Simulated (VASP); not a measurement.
# ZrFe5Co14 in VASP: a series of runs, part 2 of 2

VASP 6.6.1. The steps go on from the part before.

## Step 4: Single point, PBE

INCAR

```
SYSTEM = ZrFe5Co14
ALGO = Normal ; EDIFF = 1E-6
ENCUT = 400 ; GGA = PE
GGA_COMPAT = .False. ; ISIF = 2
ISMEAR = -1 ; ISYM = -1
LASPH = .True. ; LCHARG = .False.
LREAL = Auto ; LWAVE = .False.
NBANDS = 105 ; NELM = 120
PREC = Accurate ; SIGMA = 0.2249
```

KPOINTS

```
explicit points
1
Reciprocal
  0.25000000   0.25000000   0.25000000 1
```

POSCAR

```
ZrFe5Co14
1.0
    6.0449880000     -0.0587590000     -0.2216450000
   -0.0587590000      6.4854100000     -0.0245630000
   -0.2216450000     -0.0245630000      6.0708720000
Co Fe Zr
14 5 1
Direct
    0.7560990708      0.1026112925      0.1528997844
    0.8944830407      0.5745687257      0.7451382314
    0.8542808601      0.8964639682      0.4912956369
    0.4191314515      0.3150390923      0.2799305760
    0.7741791402      0.4426475994      0.4005282418
    0.6055543097      0.4787343930      0.9863230913
    0.2242275016      0.8829760837      0.6174953855
    0.5613222597      0.8286536977      0.1977056168
    0.6088075973      0.8353357288      0.8291643295
    0.8584327915      0.6844817942      0.1118927005
    0.6873720918      0.2362087180      0.7091595049
   -0.0259835140      1.0146960399      0.8442213677
    0.5163171617      0.0346679733      0.4919081916
    0.4490923272      0.5285103045      0.6121319750
    0.1622817253      0.9593646086      0.1936780756
    0.3096239537      0.1542534309      0.8968183695
    0.2406764349      0.6443880661      0.8848634648
    0.9771161504      0.3120046265      0.0472481842
    0.1932725833      0.5802013831      0.3084048533
    0.0915543714      0.2352188204      0.4917496611
```

The run is started by

```console
cat potpaw_PBE.64/Co/POTCAR potpaw_PBE.64/Fe/POTCAR potpaw_PBE.64/Zr_sv/POTCAR > POTCAR
mpirun -np 1 vasp_std > vasp.out
```

Run time: 87 s. Hardware: 1 thread of Intel Xeon 6975P-C (Granite Rapids), shared host; peak memory 0.25 GiB.

Results (log left out):

* Free energy: -141.6379 eV
* Pressure: -0.9 GPa
* Largest force: 3.951 eV/Å

Forces on the atoms (eV/Å):
```
Co  -1.345 -0.014  0.441
Co  -0.215  0.377 -0.480
Co   0.056 -1.701 -0.941
Co   0.457 -0.383 -1.688
Co  -0.751  1.123 -1.535
Co  -1.898 -1.106 -0.297
Co   0.695 -1.734 -0.376
Co  -3.390 -1.750  0.838
Co  -0.469  0.175 -0.686
Co   3.600  1.014  0.479
Co   0.622  0.638  1.597
Co  -0.964 -1.626  0.400
Co  -1.322 -0.140 -0.976
Co   0.408  0.362 -0.397
Fe   0.466 -0.648  0.058
Fe   2.012  0.525  0.692
Fe  -0.067 -0.276  2.282
Fe   2.488  2.993 -0.680
Fe  -0.388  1.706 -0.401
Zr   0.003  0.464  1.671
```

Stress tensor (GPa, compression positive):
```
 2.61  2.72  0.17
 2.72 -3.20  0.25
 0.17  0.25 -2.11
```

Levels at points of the mesh, in eV from the Fermi level:
```
           k point  band 86  band 87  band 88  band 89  band 90  band 91
(0.25, 0.25, 0.25)    -0.14    -0.11    -0.06     0.01     0.04     0.06
```

Caveat: the atoms stand as in a frame of molecular dynamics; the run has no spin polarisation. Spin polarisation is off, so any magnetic state and its effect on volume and gap are missing.

## Step 5: Single point, PBE

INCAR

```
ALGO     = Normal         # electronic algorithm
EDIFF    = 1E-6           # SCF threshold, eV
ENCUT    = 400            # plane-wave cutoff, eV
GGA      = PE             # functional
GGA_COMPAT= F            
ISIF     = 2              # what is computed and relaxed
ISMEAR   = -1             # smearing method
ISYM     = -1           
LASPH    = T              # aspherical terms in the spheres
LCHARG   = F              # write CHGCAR
LREAL    = Auto         
LWAVE    = F              # write WAVECAR
NBANDS   = 105            # bands
NELM     = 120            # most SCF steps
PREC     = Accurate       # precision mode
SIGMA    = 0.162          # smearing width, eV
```

KPOINTS is that of step 4.

POSCAR

```
ZrFe5Co14
1.0
    6.0449880000     -0.0587590000     -0.2216450000
   -0.0587590000      6.4854100000     -0.0245630000
   -0.2216450000     -0.0245630000      6.0708720000
Co Fe Zr
14 5 1
Direct
    0.7759243708      0.0458004471      0.2077570987
    0.8980066605      0.5364403322      0.7371868934
    0.8108802287      0.8300786060      0.5094076714
    0.3983085765      0.3077521627      0.2347734264
    0.7291773125      0.5053178608      0.3254805287
    0.5976788637      0.4334778673      0.9510109995
    0.2573673965      0.8752345143      0.6068078164
    0.5316412858      0.7768268479      0.2154825255
    0.5909974489      0.8123595004      0.8183042924
    0.9154485735      0.6960257094      0.0961712055
    0.6961572404      0.2242110193      0.7435933531
    0.9632053223     -0.0410325947      0.8568911945
    0.5098077406      0.1024486491      0.4906444713
    0.4409251906      0.5096377019      0.5943950218
    0.1578446037      0.9172737811      0.2176347093
    0.3601853505      0.1874544647      0.8877551241
    0.2559261544      0.6537885537      0.9287895974
    1.0322924824      0.3118307803      0.0777179896
    0.1961940552      0.5834853380      0.3466791232
    0.0668854952      0.2464281927      0.5250474481
```

The run is started by

```console
cat potpaw_PBE.64/Co/POTCAR potpaw_PBE.64/Fe/POTCAR potpaw_PBE.64/Zr_sv/POTCAR > POTCAR
mpirun -np 1 vasp_std > vasp.out
```

Wall time 89 s (1 thread of Intel Xeon 6975P-C (Granite Rapids), shared host); peak memory 0.25 GiB.

The run converged. Its results:

```yaml
Free_energy: -140.2616 eV
Pressure: -2.7 GPa
Largest_force: 5.358 eV/Å
```

Forces on the atoms (eV/Å):
```
Co   0.014  1.371 -1.292
Co   0.051  1.240 -0.039
Co   0.765  0.099 -0.137
Co  -0.264  0.426 -0.315
Co   0.723 -2.182  1.356
Co   0.096  4.268  3.238
Co  -0.840 -0.776  0.148
Co  -1.500  0.256 -0.140
Co   0.041  0.333  0.429
Co  -1.410 -0.898 -0.459
Co   3.019 -2.253 -0.325
Co   0.803  0.975 -0.092
Co  -0.135 -1.787 -1.449
Co   1.108  0.098  0.829
Fe   1.576  1.996 -0.220
Fe  -1.767 -2.489 -0.229
Fe  -0.186 -0.696  0.512
Fe  -0.563  0.462 -0.806
Fe  -1.396  0.927 -1.374
Zr  -0.135 -1.370  0.363
```

Stress tensor (GPa, compression positive):
```
-2.51  2.84  3.44
 2.84 -5.59  0.08
 3.44  0.08  0.04
```

Levels at points of the mesh, in eV from the Fermi level:
| k point | band 86 | band 87 | band 88 | band 89 | band 90 | band 91 | band 92 | band 93 |
| --- | --- | --- | --- | --- | --- | --- | --- | --- |
| (0.25, 0.25, 0.25) | -0.14 | -0.08 | -0.05 | -0.02 | 0.01 | 0.05 | 0.10 | 0.13 |

Caveat: the atoms stand as in a frame of molecular dynamics; the run has no spin polarisation.

## Step 6: Overview

| cell | smearing | pressure (GPa) | largest force (eV/Å) |
| --- | --- | --- | --- |
| as given, atomic positions A | fermi-dirac 0.2249 eV | 3.8 | 5.74 |
| as given, atomic positions B | fermi-dirac 0.2249 eV | 4.4 | 5.82 |
| as given, atomic positions C | fermi-dirac 0.2249 eV | -0.9 | 3.95 |
| as given, atomic positions D | fermi-dirac 0.162 eV | -2.7 | 5.36 |

Alike in all rows: task single point; level PBE; potentials or basis VASP PAW PBE potentials, release 64 (Co, Fe, Zr_sv); no spin polarisation; k mesh 1 × 1 × 1, shifted; cutoff (eV) 400.

Caveats: the atoms stand as in a frame of molecular dynamics; the run has no spin polarisation.

Absolute energies hang on the potentials; compare differences alone.

Checking the settings:

The output of some of the VASP runs behind these results holds a warning:

```
Your highest band is occupied at some k-points! Unless you are
performing a calculation for an insulator or semiconductor, without
unoccupied bands, you have included TOO FEW BANDS!! Please increase
the parameter NBANDS in file INCAR to ensure that the highest band
is unoccupied at all k-points. It is always recommended to include
a few unoccupied bands to accelerate the convergence of
molecular-dynamics runs (even for insulators or semiconductors),
since the presence of unoccupied bands improves wavefunction
prediction and helps to suppress 'band-crossings'.
```

With so few bands the highest one wasn't always empty. A run without an empty band can't tell whether further states should be occupied, and if they should, its results are off.

Each run in the table below was done again with the change shown and all else as before. The warning no longer appears. Rows with the same label are different runs. No other runs are compared here.

| run | change | quantity | first run | second run |
| --- | --- | --- | --- | --- |
| step 4: ZrFe5Co14, PBE, 1×1×1 mesh | NBANDS 105 → 147 | energy per atom, σ → 0 (eV) | -6.9016 | -6.9004 |
| ZrFe5Co14, PBE, 1×1×1 mesh; its input isn't in this part, but step 6 uses its results | NBANDS 105 → 147 | pressure (GPa) | 3.75 | 3.79 |
| ZrFe5Co14, PBE, 1×1×1 mesh; its input isn't in this part, but step 6 uses its results | NBANDS 105 → 147 | pressure (GPa) | 4.43 | 4.46 |

The values in the table hardly move, which could only be known by checking.

All runs used VASP 6.6.1, the later ones in a build with local bug fixes. The second runs took 111 s to 152 s each on one core of an Intel Xeon, on a shared host.
